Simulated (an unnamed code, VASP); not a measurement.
## InAs in two plane-wave programs

Wanted: the spread between two codes on one cell, functional and k mesh. The cell is taken from a series of runs on this material, whose earlier steps may have relaxed, scaled, displaced or heated it; both programs get it as it stands.

Main program and level: unnamed code; plane waves, with VASP 6.6.1 beside it; G0W0 gap at r2SCAN.

### Step 1. Set-up

It takes space group F-43m (No. 216, cubic). Conventional cell: a = 6.036 Å, b = 6.036 Å, c = 6.036 Å, α = 90.00°, β = 90.00°, γ = 90.00°. Nearest to In lie 4 As at 2.61 Å. As has 4 In at 2.61 Å nearest. Farther neighbours are not listed.

### Step 2. The unnamed code: G0W0 gap, r2SCAN

The unnamed code runs on its default PAW (the set named soft_2) files.

Quasiparticle shifts depend on high empty states and on the cores, so they are the hardest test of two PAW sets.

input.yaml

```yaml
crystal:
  lattice:
    - [0.0, 3.018, 3.018]
    - [3.018, 0.0, 3.018]
    - [3.018, 3.018, 0.0]
  atoms:
    - { symbol: In, position: [0.0, 0.0, 0.0] }
    - { symbol: As, position: [0.75, 0.75, 0.75] }
kpoints:
  mp_grid: { grid: [3, 3, 3] }
hamiltonian:
  xc: r2scan
scf:
  occupations: { method: fixed }
gw:
  n_empty_bands: 252
  ecut_chi: 160.0
  qp_bands: [v3, c2]
  screening: { model: contour_deformation }
```

Command:

```bash
$ dft run input.yaml --threads 12 --pin off --max-ram 22118MiB --backend cpu --events-out ev --progress --plain --runs-dir out
```

Numbers of over 12 decimals in the logs are rounded to 6 here.

The log of the run:

```text
Engine: dft, aarch64-unknown-linux-gnu
Pseudopotentials: kind: paw
Pseudopotential: In, paw, valence charge 13, recommended cutoff 500 eV (meta_gga), In.paw
Pseudopotential: As, paw, valence charge 15, recommended cutoff 500 eV (meta_gga), As.paw
Functional definition: r2SCAN
  parameter k0 = 0.174
  parameter k1 = 0.065
  parameter a1 = 4.9479
  exchange = r2scan_x(k0 = k0, k1 = k1, a1 = a1)
  correlation = r2scan_c
Crystal: 2 atoms, lattice volume = 54.978 Å³
Basis set: ecut = 500 eV, 1411 PW (Γ), exchange–correlation on 128×128×128 points (64 copies of the dense FFT grid, shifted against one another)
Bands: 18, of which v1, the nominal top of the filled ones, is band 14 counted from 1 (13 counted from 0)
Symmetry: 24 space group operations
Space group: F-43m (ITA 216), of the structure as read, at distance tolerance 3.8e-5 Å
k-points: 4 of 27 (time reversal used)
Non-local potential: In, projectors of the file, l = 0: 2, l = 1: 2, l = 2: 2, l = 3: 2
Non-local potential: As, projectors of the file, l = 0: 2, l = 1: 2, l = 2: 3, l = 3: 1
PAW form: soft (Blöchl's): semilocal exchange-correlation on the pseudo side does not see the compensation charge
PAW frozen core: In, regenerated for the run's functional (the file was generated under x = pbe(κ = 0.804, μ = 0.219515), c = pbe(β = 0.066725))
PAW frozen core: As, regenerated for the run's functional (the file was generated under x = pbe(κ = 0.804, μ = 0.219515), c = pbe(β = 0.066725))
PAW one-centre angular grid: In, 590 points (default); XC on 289 of its mesh's 2783 points in the sphere
PAW one-centre angular grid: As, 590 points (default); XC on 160 Gauss nodes
Initial density: superposition of atomic densities (neutral atoms: chi_scale 0, normalization atom), corrected by the library's trained network
Initial wavefunctions: pseudopotential atomic-orbital guess
Functional: x = r2scan, c = r2scan; τ floored in thin density (d = 2e-4 eV/Å³)
SCF iter   1: F=—  HF=-10476.710702 eV  |F-HF|=—  |Δ(HF+E_count)|=         —  Δρ=8.56e-3  dr2=3.66e-2  dr2_τ=1.08e-2  ethr=1.77e-3  ⟨swp⟩=5.0  Hψ=322  notcnv=0  defer=5
preconditioner: auto → none  [insulator: Δε(μ)=0.234 eV  Ē_g=15.672 eV  n_scr=14 (ndim 8)  ℏωp=21.2 eV  f_vac=0.102  ε∞_Penn≈2.8]
SCF iter   2: F=—  HF=-10476.719011 eV  |F-HF|=—  |Δ(HF+E_count)|=   8.31e-3  Δρ=3.12e-3  dr2=2.83e-3  dr2_τ=1.73e-4  ethr=1.31e-4  ⟨swp⟩=2.5  Hψ=173  notcnv=0  defer=5
SCF iter   3: F=—  HF=-10476.719832 eV  |F-HF|=—  |Δ(HF+E_count)|=   8.21e-4  Δρ=1.14e-3  dr2=4.81e-4  dr2_τ=9.99e-6  ethr=1.01e-5  ⟨swp⟩=2.0  Hψ=139  notcnv=0  defer=6
SCF iter   4: F=—  HF=-10476.719969 eV  |F-HF|=—  |Δ(HF+E_count)|=   1.36e-4  Δρ=2.95e-4  dr2=2.85e-5  dr2_τ=7.54e-7  ethr=1.72e-6  ⟨swp⟩=3.0  Hψ=139  notcnv=0  defer=5
SCF iter   5: F=—  HF=-10476.719973 eV  |F-HF|=—  |Δ(HF+E_count)|=   4.77e-6  Δρ=5.06e-5  dr2=7.68e-7  dr2_τ=2.79e-8  ethr=1.02e-7  ⟨swp⟩=2.0  Hψ=104  notcnv=0  defer=1
SCF iter   6: F=-10476.719974 eV  HF=-10476.719974 eV  |F-HF|=4.20e-8  |Δ(HF+E_count)|=   4.47e-7  Δρ=1.11e-5  dr2=2.48e-8  dr2_τ=1.77e-9  ethr=3.57e-10  ⟨swp⟩=6.2  Hψ=314  notcnv=0
SCF 1 converged in 6 iterations: F = -10476.719974 eV  dr2 = 2.48e-8
  greatest PAW one-centre occupation: 0.999 electrons in one spin orbital (limit 2), on the As atom at site 1 (counted from 0), in its partial waves of l = 2
NSCF: frozen V_eff on 4 k-points
G₀W₀ screening: q 1/4
[... further progress lines ...]
NSCF: frozen V_eff on 1 k-points
NSCF: frozen V_eff on 1 k-points
[...]
SCF converged after 6 iterations
Free energy (F): -10476.719974 eV
Harris-Foulkes:  -10476.719974 eV  (|F-HF|=4.20e-8)
Internal energy: -10476.719974 eV  (E = F + TS)
E sigma→0 (E₀):  -10476.719974 eV
Fermi energy:    7.798212 eV
--- Per-component energies (eV) ---
  E_band       = -325.204317
  E_kinetic    = 348.252802
  E_local      = -3275.139262  (includes V_loc(G=0)·N_el)
  E_nonlocal   = -301.463496
  E_hartree    = 1589.254390
  E_xc         = -275.020745
  E_vxc        = -190.820445  (∫ρ·V_xc dr)
  E_paw        = -6034.312384  (= ΣΔE_a)
  E_vpaw       = -96.220930  (= ΣTr[D̂ρ^β])
  E_aug_tail   = 0.000002  (compensation charges beyond the density's cutoff)
  E_vtau       = 11.678518  (kinetic-family band-sum trace: ∫τ·v_τ [+ j·A + Jᵃ·Aᵃ] dr)
  E_ewald      = -2527.799418
  E_core_change = -0.491862  (= ΣΔE_core)
  E_smearing   = -0.000000  (= −TS)
  E_closure    = 0.000000  (closes the sum)
  Σ components = -10476.719974   (vs F -10476.719974, Δ=0.00e0)
--- Band table (eV) ---
  k-point 0: bands = [... 10 lower, -4.5247, 7.7982, 7.7982, 7.7982, 8.0467, 12.0112, 12.0112, 12.0112]
  k-point 1: bands = [... 10 lower, -3.4783, 2.9469, 6.9700, 6.9700, 9.2450, 12.8373, 12.8373, 14.3808]
  k-point 2: bands = [... 10 lower, -3.1223, 2.9884, 5.8001, 5.8001, 9.8522, 10.6629, 15.7808, 15.7866]
  k-point 3: bands = [... 10 lower, -2.5092, 2.0622, 4.2985, 6.0377, 10.3933, 13.2396, 14.9166, 15.1773]
--- G₀W₀: contour deformation, 8 samples at zero and on the imaginary axis and 2 off it, 27 q-points, 252 empty bands' worth ---
  eigenvalues of the whole cell's RPA ε∞ on this k-mesh (on a slab, of 1 + 4πα/V) = 1572.6971, 1572.6971, 1572.6971; static W/v taken at q = 0 is 0.000636
  bands read: the sum over 266 bands ends inside a degenerate multiplet in 2 slots, whose members it reads at an even weight; the widest, k=0: bands 266 to 268 (counted from 1) at 1/3 each
    ik  band        ε_KS         Σx   Σc(E_QP)       V_xc       Z   E_QP_lin       E_QP  E_QP is
     0    12      7.7982   -17.1725     1.4807   -15.3679  0.7746     7.4725     7.4743  root
     0    13      7.7982   -17.1725     1.4807   -15.3679  0.7746     7.4725     7.4743  root
     0    14      7.7982   -17.1725     1.4807   -15.3679  0.7746     7.4725     7.4743  root
     0    15      8.0467   -10.2244    -4.3281   -14.4626  0.7884     7.9569     7.9568  root
     0    16     12.0112    -7.1998    -4.4536   -11.5167  0.7800    11.8747    11.8744  root
     1    12      2.9469   -16.4367     2.5986   -13.4443  0.7444     2.5502     2.5531  root
     1    13      6.9700   -16.4898     1.6465   -14.4927  0.7693     6.6169     6.6194  root
     1    14      6.9700   -16.4898     1.6465   -14.4927  0.7693     6.6169     6.6194  root
     1    15      9.2450    -8.7403    -4.2809   -12.9056  0.7890     9.1296     9.1294  root
     1    16     12.8373    -7.0356    -4.6032   -11.4836  0.7825    12.6825    12.6821  root
     2    12      2.9884   -17.3115     2.5261   -14.4030  0.7350     2.6048     2.6061  root
     2    13      5.8001   -15.6996     1.9428   -13.3860  0.7533     5.4272     5.4293  root
     2    14      5.8001   -15.6996     1.9428   -13.3860  0.7533     5.4272     5.4293  root
     2    15      9.8522    -6.5014    -4.0814   -10.3451  0.7951     9.6155     9.6145  root
     2    16     10.6629    -7.7300    -4.3127   -11.8931  0.7836    10.5138    10.5133  root
     3    12      2.0622   -16.8172     2.9397   -13.4633  0.7285     1.6425     1.6480  root
     3    13      4.2985   -14.6222     2.2164   -12.0267  0.7495     3.9183     3.9195  root
     3    14      6.0377   -15.8652     1.8734   -13.6230  0.7582     5.6652     5.6689  root
     3    15     10.3933    -7.2106    -4.2498   -11.2760  0.7881    10.2095    10.2089  root
     3    16     13.2396    -8.0933    -4.8894   -12.8973  0.7723    13.1543    13.1542  root
```

Wall time 7.8 s (12 threads of Arm Neoverse V2, shared host); peak memory 1.1 GiB.

In the SCF lines HF is the Harris–Foulkes energy and dr2 the Hartree energy of the density residual, in eV; the loop may stop once dr2 is under the threshold and the program's other checks hold. Hψ counts applications of the Hamiltonian.

### Step 3. VASP: G0W0 gap, r2SCAN

The same cell, functional and mesh now go to VASP, with its own data sets.

Lines of VASP's logs that name or quote its potential files are left out.

The run reads the wave functions of an earlier VASP run, which isn't shown here.

INCAR

```
SYSTEM = InAs
PREC = Accurate
ENCUT = 300
ISMEAR = 0
SIGMA = 0.01
LREAL = .FALSE.
METAGGA = R2SCAN
LASPH = .TRUE.
NBANDS = 264
ALGO = EVGW0
NELMGW = 1
ENCUTGW = 160
NOMEGA = 64
PRECFOCK = Fast
NBANDSGW = 20
LWAVE = .FALSE.
LCHARG = .FALSE.
```

POSCAR

```
InAs
1.0
    0.0000000000      3.0180000000      3.0180000000
    3.0180000000      0.0000000000      3.0180000000
    3.0180000000      3.0180000000      0.0000000000
In As
1 1
Direct
    0.0000000000      0.0000000000      0.0000000000
    0.7500000000      0.7500000000      0.7500000000
```

KPOINTS

```
Automatic mesh
0
Gamma
3 3 3
0 0 0
```

PAW data sets: In_d_GW and As_GW (PBE family, release 64).

Command:

```bash
$ mpirun -np 4 vasp_std
```

The log of the run:

```text
[banner, memory and clock lines left out]
running    4 mpi-ranks, on    1 nodes
 distrk:  each k-point on    4 cores,    1 groups
 distr:  one band on    1 cores,    4 groups

 POSCAR found type information on POSCAR InAs
 POSCAR found :  2 types and       2 ions
|                                                                             |
|               ----> ADVICE to this user running VASP <----                  |
|                                                                             |
|     You enforced a specific xc type in the INCAR file but a different       |
|     [... a line on the potential file left out ...]
|     I HOPE YOU KNOW WHAT YOU ARE DOING!                                     |
|                                                                             |

|                                                                             |
|           W    W    AA    RRRRR   N    N  II  N    N   GGGG   !!!           |
|           W    W   A  A   R    R  NN   N  II  NN   N  G    G  !!!           |
|           W    W  A    A  R    R  N N  N  II  N N  N  G       !!!           |
|           W WW W  AAAAAA  RRRRR   N  N N  II  N  N N  G  GGG   !            |
|           WW  WW  A    A  R   R   N   NN  II  N   NN  G    G                |
|           W    W  A    A  R    R  N    N  II  N    N   GGGG   !!!           |
|                                                                             |
|     The default for ENCUTGWSOFT is different in this version of VASP.       |
|     please manually set ENCUTGWSOFT =160 in the INCAR file.                 |
|                                                                             |

 LDA part: xc-table for (None), standard interpolation
 found WAVECAR, reading the header
 POSCAR, INCAR and KPOINTS ok, starting setup
 FFT: planning ... GRIDC
 FFT: planning ... GRID_SOFT
 FFT: planning ... GRID
 reading WAVECAR
 the WAVECAR file was read successfully
 initial charge from wavefunction

 The Fermi energy was updated, please check that it is located mid-gap
 values below the HOMO (VB) or above the LUMO (CB) will cause erroneous energies
 E-fermi :   3.5346

 calculate exact exchange contribution
 the WAVEDER file was read successfully
|                                                                             |
|           W    W    AA    RRRRR   N    N  II  N    N   GGGG   !!!           |
|           W    W   A  A   R    R  NN   N  II  NN   N  G    G  !!!           |
|           W    W  A    A  R    R  N N  N  II  N N  N  G       !!!           |
|           W WW W  AAAAAA  RRRRR   N  N N  II  N  N N  G  GGG   !            |
|           WW  WW  A    A  R   R   N   NN  II  N   NN  G    G                |
|           W    W  A    A  R    R  N    N  II  N    N   GGGG   !!!           |
|                                                                             |
|     Automatic setting of frequency mesh for GW failed. Frequency mesh       |
|     properly not suitable for determining QP energies. Consider             |
|     increasing number of kpoints.                                           |
|                                                                             |

energies w=
    0.000    0.000    0.235    0.000    0.469    0.000    0.703    0.000
    0.935    0.000    1.164    0.000    1.392    0.000    1.616    0.000
    1.838    0.000    2.057    0.000    2.272    0.000    2.485    0.000
    2.694    0.000    2.901    0.000    3.105    0.000    3.307    0.000
    3.507    0.000    3.705    0.000    3.901    0.000    4.097    0.000
    4.292    0.000    4.487    0.000    4.682    0.000    4.878    0.000
    5.076    0.000    5.275    0.000    5.477    0.000    5.682    0.000
    5.890    0.000    6.103    0.000    6.322    0.000    6.546    0.000
    6.778    0.000    7.017    0.000    7.266    0.000    7.527    0.000
    7.799    0.000    8.085    0.000    8.388    0.000    8.708    0.000
    9.051    0.000    9.418    0.000    9.813    0.000   10.241    0.000
   10.707    0.000   11.217    0.000   11.782    0.000   12.409    0.000
   13.112    0.000   13.907    0.000   14.815    0.000   15.862    0.000
   17.086    0.000   18.535    0.000   20.280    0.000   22.420    0.000
   25.109    0.000   28.585    0.000   33.247    0.000   39.820    0.000
   49.762    0.000   66.514    0.000  100.619    0.000  207.500    0.000
 responsefunction array rank=     260
 LDA part: xc-table for (None), standard interpolation

 allocating  16 responsefunctions rank=   260
 shmem allocating  64 responsefunctions rank=   260
 response function shared by NCSHMEM nodes    1
 Doing           16  frequencies on each core in blocks of           64
NQ=   1    0.0000    0.0000    0.0000,
|.........|.........|.........|.........|.........|.........|.........|.........
 performed        166000 updates of chi_q(r,r)
 total number of BLAS operations         89.17 Gflops
NQ=   2    0.3333    0.0000    0.0000,
|.........|.........|.........|.........|.........|.........|.........|.........
 performed        469000 updates of chi_q(r,r)
 total number of BLAS operations        248.27 Gflops
NQ=   3    0.3333    0.3333    0.0000,
|.........|.........|.........|.........|.........|.........|.........|.........
 performed        783000 updates of chi_q(r,r)
 total number of BLAS operations        400.29 Gflops
NQ=   4   -0.3333    0.3333    0.0000,
|.........|.........|.........|.........|.........|.........|.........|.........
 performed       1170000 updates of chi_q(r,r)
 total number of BLAS operations        603.68 Gflops
 resolving degeneracies of screened two electron integrals

 calculate QP shifts <psi_nk| G(iteration)W_0 |psi_nk>: iteration 1
 entering main loop
```

### Does the coarse frequency grid matter?

One thing was left open. The log of VASP's run of step 3 says:

```text
 -----------------------------------------------------------------------------
|                                                                             |
|           W    W    AA    RRRRR   N    N  II  N    N   GGGG   !!!           |
|           W    W   A  A   R    R  NN   N  II  NN   N  G    G  !!!           |
|           W    W  A    A  R    R  N N  N  II  N N  N  G       !!!           |
|           W WW W  AAAAAA  RRRRR   N  N N  II  N  N N  G  GGG   !            |
|           WW  WW  A    A  R   R   N   NN  II  N   NN  G    G                |
|           W    W  A    A  R    R  N    N  II  N    N   GGGG   !!!           |
|                                                                             |
|     Automatic setting of frequency mesh for GW failed. Frequency mesh       |
|     properly not suitable for determining QP energies. Consider             |
|     increasing number of kpoints.                                           |
|                                                                             |
 -----------------------------------------------------------------------------
```

With NOMEGA = 64 and the range left to VASP, the grid reaches 208 eV, and near 10 eV its points lie 0.43 eV apart. Its first step, 0.23 eV, is too large beside a starting gap of 0.22 eV. The warning suggests more k points, but the grid itself can be refined on the same mesh. Unless CSHIFT is set, fewer frequencies also mean a wider broadening of the response, and a wide broadening shifts the quasiparticle levels.

The rerun takes more frequencies, sets the end of the grid's dense part (OMEGAMAX), and fixes CSHIFT so that grid and broadening can be tested one at a time. After a fresh ground state and empty bands, the GW step runs with these changes:

```diff
-NOMEGA = 64
+NOMEGA = 384
+MAXMEM = 1400
+OMEGAMAX = 30
+CSHIFT = 0.2
```

MAXMEM only caps each rank's memory. Started by `mpirun -np 8 vasp_std`, it gives these band edges in OUTCAR:

```text
 k-point   1 :       0.0000    0.0000    0.0000
  band No.  KS-energies  QP-energies   sigma(KS)   V_xc(KS)     V^pw_x(r,r')   Z            occupation Imag(sigma)
    ...
      9       3.4241       3.1568     -12.2406     -11.8956     -13.6908       0.7751       2.0000       0.0041
     10       3.6451       3.6531     -10.5160     -10.5262      -6.3370       0.7841       0.0000      -0.0486
```

All runs of the test:

| run | NOMEGA | OMEGAMAX (eV) | CSHIFT (eV) | spacing near 10 eV (eV) | grid warning | gap (eV) |
| --- | --- | --- | --- | --- | --- | --- |
| first run | 64 | default | default | 0.43 | yes | 0.498 |
| the same again | 64 | default | default | 0.43 | yes | 0.498 |
| test | 192 | 30 | 0.4 | 0.12 | yes | 0.510 |
| test | 192 | 30 | 0.2 | 0.12 | yes | 0.504 |
| rerun | 384 | 30 | 0.2 | 0.08 | no | 0.496 |

Doubling the grid from 192 to 384 points moves the gap by 8 meV, and the warning is gone. Halving the broadening from 0.4 to 0.2 eV moves it by 6 meV. So the frequency integration is now good to about 0.02 eV. The first run was on 4 MPI ranks of Intel Xeon Platinum 8259CL at 2.50GHz (Skylake/Cascade Lake), shared host. The new runs used another build of VASP 6.6.1, on 8 MPI ranks of AMD EPYC (Zen 3) in a virtual machine, shared host.

The gap goes from 0.498 to 0.496 eV. So the coarse grid happened to matter little here, which only the rerun could show. The reruns keep the bands, response cutoff and k mesh of the first, so they say nothing about convergence in those.

[end of part 1 of 2]

[Lines on the potential files, build, host, timing and source positions are cut from VASP's logs without a mark.]

[Logs are printed without paths, hosts, clocks, repeated set-up lines and the standing remarks that a program may print on its own settings, such as how far it seeks lower states.]

[Hosts, paths, dates, database ids (printed as entryN), source tags and the programs' standing remarks are cut or masked in the printed files.]
